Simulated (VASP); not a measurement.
# Si (P6_3/mmc) in VASP: a series of runs

Si is run at these levels: RPBE; tasks: single point, relaxation of cell and atoms.

Program: VASP 6.6.1. These are calculated values, not measurements. Logs are shortened: lines on timing, memory, paths and dates and some standing lists are left out, and cuts for length are marked.

### Step 1. The cell of the first run

The structure is hexagonal, space group P6_3/mmc (No. 194). Conventional cell: a = 2.730 Å, b = 2.730 Å, c = 9.057 Å, α = 90.00°, β = 90.00°, γ = 120.00°. Within 3.6 Å of Si (site symmetry -3m) lie 12 Si at 2.73 to 2.76 Å. Si (site symmetry -6m2) has 12 Si at 2.73 to 2.76 Å within 3.6 Å.

This isn't the form of Si at room conditions, which is diamond.

### Step 2. Single point, RPBE

Input file INCAR:

```
SYSTEM = Si
PREC = Accurate
ENCUT = 520
EDIFF = 1E-7
ISMEAR = -1
SIGMA = 0.1
LREAL = .FALSE.
LASPH = .TRUE.
NELM = 80
ALGO = Normal
ISIF = 2
LWAVE = .FALSE.
LCHARG = .TRUE.
GGA = RP
LELF = .TRUE.
LVHAR = .TRUE.
NBANDS = 16
```

Input file KPOINTS:

```
Automatic mesh
0
G
  17 17 5
  0 0 0
```

Input file POSCAR:

```
Si
1.0
    2.7304541471      0.0000000000      0.0000000000
   -1.3652270736      2.3646426553      0.0000000000
    0.0000000000      0.0000000000      9.0571669466
Si
4
Direct
    0.0000000000      0.0000000000      0.0000000000
    0.0000000000      0.0000000000      0.5000000000
    0.3333333333      0.6666666667      0.2500000000
    0.6666666667      0.3333333333      0.7500000000
```

Potentials or basis: VASP PAW PBE potentials, release 64 (Si).

Started as:

```bash
$ cat potpaw_PBE.64/Si/POTCAR > POTCAR
$ mpirun -np 1 vasp_std > vasp.out
```

OUTCAR:

```text
SYSTEM = Si
   PREC = Accurate
   ENCUT = 520
   EDIFF = 1E-7
   ISMEAR = -1
   LREAL = .FALSE.
   LASPH = .TRUE.
   NELM = 80
   ISIF = 2
   GGA = RP

 ion  position               nearest neighbor table
   1  0.000  0.000  0.000-   3 2.76   4 2.76   4 2.76   3 2.76   4 2.76   3 2.76
   2  0.000  0.000  0.500-   3 2.76   4 2.76   4 2.76   3 2.76   4 2.76   3 2.76
   3  0.333  0.667  0.250-   1 2.76   2 2.76   1 2.76   2 2.76   1 2.76   2 2.76
   4  0.667  0.333  0.750-   1 2.76   2 2.76   1 2.76   2 2.76   1 2.76   2 2.76

  LATTYP: Found a hexagonal cell.
 ALAT       =     2.7304541471
 C/A-ratio  =     3.3170917579

  Lattice vectors:

 A1 = (   2.7304541471,   0.0000000000,   0.0000000000)
 A2 = (  -1.3652270736,   2.3646426553,   0.0000000000)
 A3 = (   0.0000000000,   0.0000000000,   9.0571669466)

Analysis of symmetry for initial positions (statically):
=====================================================================
 Subroutine PRICEL returns:
 Original cell was already a primitive cell.

 Routine SETGRP: Setting up the symmetry group for a
 hexagonal supercell.

 Subroutine GETGRP returns: Found 24 space group operations
 (whereof 12 operations were pure point group operations)
 out of a pool of 24 trial point group operations.

The static configuration has the point symmetry D_3d.
 The point group associated with its full space group is D_6h.

Analysis of symmetry for dynamics (positions and initial velocities):
=====================================================================
 Subroutine PRICEL returns:
 Original cell was already a primitive cell.

 Routine SETGRP: Setting up the symmetry group for a
 hexagonal supercell.

 Subroutine GETGRP returns: Found 24 space group operations
 (whereof 12 operations were pure point group operations)
 out of a pool of 24 trial point group operations.

The dynamic configuration has the point symmetry D_3d.
 The point group associated with its full space group is D_6h.

 Subroutine INISYM returns: Found 24 space group operations
 (whereof 12 operations are pure point group operations),
 and found     1 'primitive' translations

----------------------------------------------------------------------------------------

                                     Primitive cell

  volume of cell :      58.4780

  direct lattice vectors                    reciprocal lattice vectors
     2.730454147  0.000000000  0.000000000     0.366239441  0.211448440  0.000000000
    -1.365227074  2.364642655  0.000000000     0.000000000  0.422896879  0.000000000
     0.000000000  0.000000000  9.057166947     0.000000000  0.000000000  0.110409801

  length of vectors
     2.730454147  2.730454147  9.057166947     0.422896879  0.422896879  0.110409801

  position of ions in fractional coordinates (direct lattice)
     0.000000000  0.000000000  0.000000000
     0.000000000  0.000000000  0.500000000
     0.333333333  0.666666667  0.250000000
     0.666666667  0.333333333  0.750000000

  ion indices of the primitive-cell ions
   primitive index   ion index
                 1           1
                 2           2
                 3           3
                 4           4

----------------------------------------------------------------------------------------

 KPOINTS: Automatic mesh

Automatic generation of k-mesh.
 Grid dimensions read from file:
 generate k-points for:   17   17    5

 Generating k-lattice:

  Cartesian coordinates                     Fractional coordinates (reciprocal lattice)
     0.021543497  0.012438144  0.000000000     0.058823529  0.000000000  0.000000000
     0.000000000  0.024876287  0.000000000     0.000000000  0.058823529  0.000000000
     0.000000000  0.000000000  0.022081960     0.000000000  0.000000000  0.200000000

  Length of vectors
     0.024876287  0.024876287  0.022081960

  Shift w.r.t. Gamma in fractional coordinates (k-lattice)
     0.000000000  0.000000000  0.000000000

 Subroutine IBZKPT returns following result:
 ===========================================

 Found     99 irreducible k-points:

 Following reciprocal coordinates:
            Coordinates               Weight
  0.000000  0.000000  0.000000      1.000000
  0.058824  0.000000  0.000000      6.000000
  0.117647  0.000000  0.000000      6.000000
  0.176471  0.000000  0.000000      6.000000
  0.235294  0.000000  0.000000      6.000000
  0.294118  0.000000  0.000000      6.000000
[... 16 lines left out ...]
  0.411765  0.117647  0.000000     12.000000
  0.176471  0.176471  0.000000      6.000000
 [... further k-points ...]
   k-points           NKPTS =     99   k-points in BZ     NKDIM =     99   number of bands    NBANDS=     16
   number of dos      NEDOS =    301   number of ions     NIONS =      4
   total plane-waves  NPLWV =  28000
   dimension x,y,z NGX =    20 NGY =   20 NGZ =   70
   dimension x,y,z NGXF=    40 NGYF=   40 NGZF=  140
   ions per type =               4
   NGX,Y,Z   is equivalent  to a cutoff of  12.18, 12.18, 12.85 a.u.
   NGXF,Y,Z  is equivalent  to a cutoff of  24.35, 24.35, 25.70 a.u.
 SYSTEM =  Si
   PREC   = accura    normal or accurate (medium, high low for compatibility)
   ISTART =      0    job   : 0-new  1-cont  2-samecut
   ICHARG =      2    charge: 1-file 2-atom 10-const
   ISPIN  =      1    spin polarized calculation?
   LNONCOLLINEAR =      F non collinear calculations
   LSORBIT =      F    spin-orbit coupling
   LASPH  =      T    aspherical Exc in radial PAW
   ENCUT  =  520.0 eV  38.22 Ry    6.18 a.u.   5.08  5.08 16.84*2*pi/ulx,y,z
   NELM   =     80;   NELMIN=  2; NELMDL= -5     # of ELM steps
   EDIFF  = 0.1E-06   stopping-criterion for ELM
   LREAL  =      F    real-space projection
   EDIFFG = 0.1E-05   stopping-criterion for IOM
   NSW    =      0    number of steps for IOM
   IBRION =     -1    ionic relax: 0-MD 1-quasi-New 2-CG
   NFREE  =      0    steps in history (QN), initial steepest desc. (CG)
   ISIF   =      2    stress and relaxation
   ISYM   =      2    0-nonsym 1-usesym 2-fastsym
   POTIM  = 0.5000    time-step for ionic-motion
   TEBEG  =    0.0;   TEEND  =   0.0 temperature during run
   PSTRESS=    0.0 pullay stress
   NELECT =      16.0000    total number of electrons
   NUPDOWN=      -1.0000    fix difference up-down
   EMIN   =  10.00;   EMAX   =-10.00  energy-range for DOS
   EFERMI =   0.00;   METHOD = LEGACY
   ISMEAR =    -1;   SIGMA  =   0.10  broadening in eV -4-tet -1-fermi 0-gaus
   EFERMI_NEDOS =   21; number of points for ismear=-14 and -15
   IALGO  =     38    algorithm
   IMIX   =      4    mixing-type and parameters
     AMIX     =   0.40;   BMIX     =  1.00
     AMIX_MAG =   1.60;   BMIX_MAG =  1.00
  volume/ion in A,a.u.               =      14.62        98.66
  Fermi-wavevector in a.u.,A,eV,Ry     =   1.062798  2.008396 15.368308  1.129539
  Thomas-Fermi vector in A             =   2.198261
   LORBIT       =      0    0 simple, 1 ext, 2 COOP (PROOUT), +10 PAW based schemes
   GGA     = RP    functional components
   LHFCALC =     F    Hartree Fock is set to
   AEXX    =    0.0000 exact exchange contribution
   IVDW    =     0    specifies the selected vdW correction
   LEPSILON=     F    determine dielectric tensor
   LRPA    =     F    only Hartree local field effects (RPA)
 non-spin polarized calculation
  energy-cutoff  :      520.00
  volume of cell :       58.48
 maximum number of plane-waves:      1591
   NGX = 11   NGY = 11   NGZ = 33

 number of electron      16.0000000 magnetization

 Free energy of the ion-electron system (eV)
  ---------------------------------------------------
  ext. energy  EPLUGINS =         0.00000000
  ---------------------------------------------------
  free energy    TOTEN  =       -18.45478999 eV

  energy without entropy =      -18.40030574  energy(sigma->0) =      -18.42754786

 E-fermi :  10.1103     XC(G=0): -11.1427

 val. band max:       10.0949496343   @ k =   0.3529   0.1765   0.2000
 cond. band min:      10.1340476827   @ k =   0.4706   0.0000   0.0000
 fundamental gap:      0.0390980485
 Fermi energy:        10.1103227617

 k-point     1 :       0.0000    0.0000    0.0000
  band No.  band energies     occupation
      1      -4.2522      2.00000
      2      -2.4899      2.00000
      3      -2.4884      2.00000
      4       2.3249      2.00000
      5       3.1461      2.00000
      6      11.1093      0.00009
[... 8 lines left out ...]
     15      20.7062      0.00000
     16      20.9270      0.00000

 k-point     2 :       0.0588    0.0000    0.0000
  band No.  band energies     occupation
      1      -4.1623      2.00000
      2      -2.4007      2.00000
      3      -2.3991      2.00000
      4       2.4138      2.00000
      5       3.2308      2.00000
      6      11.1872      0.00004
[... 8 lines left out ...]
     15      20.6536      0.00000
     16      20.8208      0.00000

 k-point     3 :       0.1176    0.0000    0.0000
  band No.  band energies     occupation
      1      -3.8926      2.00000
      2      -2.1332      2.00000
      3      -2.1314      2.00000
      4       2.6802      2.00000
      5       3.4848      2.00000
      6      11.4146      0.00000
[... 8 lines left out ...]
     15      19.9329      0.00000
     16      20.2139      0.00000

 k-point     4 :       0.1765    0.0000    0.0000
  band No.  band energies     occupation
      1      -3.4439      2.00000
      2      -1.6882      2.00000
      3      -1.6861      2.00000
      4       3.1228      2.00000
      5       3.9070      2.00000
      6      11.7135      0.00000
[... 8 lines left out ...]
     15      18.5524      0.00000
     16      18.7284      0.00000

 k-point     5 :       0.2353    0.0000    0.0000
  band No.  band energies     occupation
      1      -2.8175      2.00000
      2      -1.0672      2.00000
      3      -1.0644      2.00000
      4       3.7394      2.00000
      5       4.4954      2.00000
      6      10.3813      0.12485
[... 8 lines left out ...]
     15      17.1214      0.00000
     16      17.4927      0.00000

 k-point     6 :       0.2941    0.0000    0.0000
  band No.  band energies     occupation
      1      -2.0153      2.00000
      2      -0.2724      2.00000
      3      -0.2682      2.00000
      4       4.5266      2.00000
      5       5.2434      2.00000
      6       8.3295      2.00000
[... 8 lines left out ...]
     15      15.9658      0.00000
     16      16.8279      0.00000
[... 267 lines left out ...]
 k-point    21 :       0.2941    0.1176    0.0000
  band No.  band energies     occupation
      1      -0.7745      2.00000
      2       0.9553      2.00000
      3       0.9635      2.00000
      4       5.7323      2.00000
      5       6.3605      2.00000
      6       6.6502      2.00000
[... 8 lines left out ...]
     15      14.8050      0.00000
     16      16.7606      0.00000

 k-point    22 :       0.3529    0.1176    0.0000
  band No.  band energies     occupation
      1       0.3678      2.00000
      2       2.0775      2.00000
      3       2.0984      2.00000
      4       4.8561      2.00000
      5       6.3693      2.00000
      6       6.5128      2.00000
[... 8 lines left out ...]
     15      15.3165      0.00000
     16      16.4617      0.00000

 k-point    23 :       0.4118    0.1176    0.0000
  band No.  band energies     occupation
      1       1.6624      2.00000
      2       3.0131      2.00000
      3       3.3928      2.00000
      4       3.5811      2.00000
      5       4.8586      2.00000
      6       4.9346      2.00000
[... 8 lines left out ...]
     15      16.1344      0.00000
     16      16.3349      0.00000

 k-point    24 :       0.1765    0.1765    0.0000
  band No.  band energies     occupation
      1      -1.8373      2.00000
      2      -0.0959      2.00000
      3      -0.0916      2.00000
      4       4.7009      2.00000
      5       5.4124      2.00000
      6       9.7700      1.93559
[... 8 lines left out ...]
     15      15.9300      0.00000
     16      16.5007      0.00000

 [... further k-points ...]

------------------------ aborting loop because EDIFF is reached ----------------------------------------

  FORCE on cell =-STRESS in cart. coord.  units (eV):
  Direction    XX          YY          ZZ          XY          YZ          ZX
  --------------------------------------------------------------------------------------
  -------------------------------------------------------------------------------------
  Total       -0.3908180     -0.3908180      0.2060228      0.0000000      0.0000000      0.0000000
  in kB      -10.7076047    -10.7076047      5.6445997      0.0000000      0.0000000      0.0000000
  external PRESSURE =      -5.2568699 kB  Pullay stress =       0.0000000 kB

 VOLUME and BASIS-vectors are now :
 -----------------------------------------------------------------------------
  energy-cutoff  :      520.00
  volume of cell :       58.48
      direct lattice vectors                 reciprocal lattice vectors
     2.730454147  0.000000000  0.000000000     0.366239441  0.211448440  0.000000000
    -1.365227074  2.364642655  0.000000000     0.000000000  0.422896879  0.000000000
     0.000000000  0.000000000  9.057166947     0.000000000  0.000000000  0.110409801

 POSITION                                       TOTAL-FORCE (eV/Angst)
 -----------------------------------------------------------------------------------
      0.00000      0.00000      0.00000         0.000000      0.000000     -0.000000
      0.00000      0.00000      4.52858         0.000000      0.000000     -0.000000
     -0.00000      1.57643      2.26429         0.000000      0.000000     -0.000000
      1.36523      0.78821      6.79288        -0.000000     -0.000000      0.000000
 -----------------------------------------------------------------------------------
    total drift:                               -0.000000      0.000000     -0.000000

  FREE ENERGIE OF THE ION-ELECTRON SYSTEM (eV)
  ---------------------------------------------------
  free  energy   TOTEN  =       -18.4547899870 eV

  energy  without entropy=      -18.4003057403  energy(sigma->0) =      -18.42754786
```

Run time: 70 s. Hardware: 1 thread of Intel Xeon Platinum 8375C at 2.90GHz (Ice Lake), shared host; peak memory 0.2 GiB.

Results:

- Free energy: -18.4548 eV
- Pressure: -0.5 GPa
- Band gap on the k mesh: zero (bands 8 and 9 overlap by 11.57 eV)

Caveat: the PAW data sets were made with another functional, which shifts forces and pressure a little.

### Step 3. Relaxation of cell and atoms, RPBE

This run uses another cell than the first one, of 15.02 Å³/atom.

Input file INCAR:

```
SYSTEM = Si
PREC = Accurate
ENCUT = 600
EDIFF = 1E-6
ISMEAR = -1
SIGMA = 0.1
LREAL = .FALSE.
LASPH = .TRUE.
NELM = 80
ALGO = Normal
ISIF = 3
LWAVE = .FALSE.
LCHARG = .FALSE.
GGA = RP
IBRION = 2
NSW = 80
EDIFFG = -0.01
```

Input file KPOINTS:

```
regular mesh
0
G
  13 13 4
  0 0 0
```

Input file POSCAR:

```
Si
1.0
    2.7691764586      0.0000000000      0.0000000000
   -1.3845882293      2.3981771607      0.0000000000
    0.0000000000      0.0000000000      9.0441303138
Si
4
Direct
    0.0000000000      0.0000000000      0.0000000000
    0.0000000000      0.0000000000      0.5000000000
    0.3333333333      0.6666666667      0.2500000000
    0.6666666667      0.3333333333      0.7500000000
```

Potentials or basis: VASP PAW PBE potentials, release 64 (Si).

Started as:

```bash
$ cat potpaw_PBE.64/Si/POTCAR > POTCAR
$ mpirun -np 1 vasp_std > vasp.out
```

Run time: 1.8 min. Hardware: 1 thread of Intel Xeon Platinum 8375C at 2.90GHz (Ice Lake), shared host; peak memory 0.21 GiB.

Results (log left out):

| Quantity | Value |
| --- | --- |
| Free energy | -18.4510 eV |
| Relaxed volume | 14.53 Å³/atom |
| Relaxed cell | a = 2.724 Å, b = 2.724 Å, c = 9.041 Å, α = 90.00°, β = 90.00°, γ = 120.00° |
| Space group after relaxing (to 0.1 Å) | P6_3/mmc (No. 194) |
| Energy gained by relaxing | 4.6 meV/atom |
| Ionic steps | 6 |
| Pressure after relaxing | 0.1 GPa |

Step by step:
| step | energy change (eV) | largest force (eV/Å) | pressure (GPa) | volume (Å³) |
| --- | --- | --- | --- | --- |
| 1 | 0.0000 | 0.0000 | -2.50 | 60.06 |
| 2 | -0.0170 | 0.0000 | 0.18 | 58.05 |
| 3 | -0.0170 | 0.0000 | 0.14 | 58.08 |
| 4 | -0.0181 | 0.0000 | 0.11 | 58.10 |
| 5 | -0.0185 | 0.0000 | 0.10 | 58.12 |
| 6 | -0.0185 | 0.0000 | 0.10 | 58.12 |

Final structure:
```
Si
1.0
     2.72443    0.00000    0.00000
    -1.36222    2.35943    0.00000
     0.00000    0.00000    9.04102
Si
4
Direct
  0.00000 0.00000 0.00000
  0.00000 0.00000 0.50000
  0.33333 0.66667 0.25000
  0.66667 0.33333 0.75000
```

Levels at points of the mesh, in eV from the Fermi level:
| k point | band 5 | band 6 | band 7 | band 8 | band 9 | band 10 | band 11 | band 12 |
| --- | --- | --- | --- | --- | --- | --- | --- | --- |
| (0.00, 0.00, 0.00) | -6.96 | 1.04 | 1.04 | 8.59 | 8.59 | 9.13 | 9.13 | 9.84 |
| (0.00, 0.00, 0.50) | -3.51 | -3.51 | 6.15 | 6.15 | 8.85 | 8.85 | 8.85 | 8.85 |

Caveat: the highest band isn't always empty, so the run may have too few bands; the PAW data sets were made with another functional, which shifts forces and pressure a little.

The gap in the log of VASP goes by the Fermi energy; the results here count the filled bands.

Follow-up:

The output of one of the VASP runs behind these results (Si, RPBE, 13×13×4 mesh) holds a warning:

```
Your highest band is occupied at some k-points! Unless you are
performing a calculation for an insulator or semiconductor, without
unoccupied bands, you have included TOO FEW BANDS!! Please increase
the parameter NBANDS in file INCAR to ensure that the highest band
is unoccupied at all k-points. It is always recommended to include
a few unoccupied bands to accelerate the convergence of
molecular-dynamics runs (even for insulators or semiconductors),
since the presence of unoccupied bands improves wavefunction
prediction and helps to suppress 'band-crossings'.
```

With 12 bands the highest one wasn't always empty. A run without an empty band can't tell whether further states should be occupied, and if they should, its results are off.

So the calculation was run again with this line in the INCAR, all else as before:

```
NBANDS = 18
```

The warning no longer appears.

|  | first run | second run |
| --- | --- | --- |
| energy per atom, σ → 0 (eV) | -4.6066 | -4.6066 |
| relaxed volume per atom (Å³) | 14.53 | 14.53 |
| relaxed length of the first cell vector (Å) | 2.724 | 2.724 |
| relaxed length of the third cell vector (Å) | 9.041 | 9.041 |

Here the values hardly move, which could only be known by checking.

Both runs used VASP 6.6.1, the later one in a build with local bug fixes. The second took 88 s on one core of an Intel Xeon 6975P-C, on a shared host.
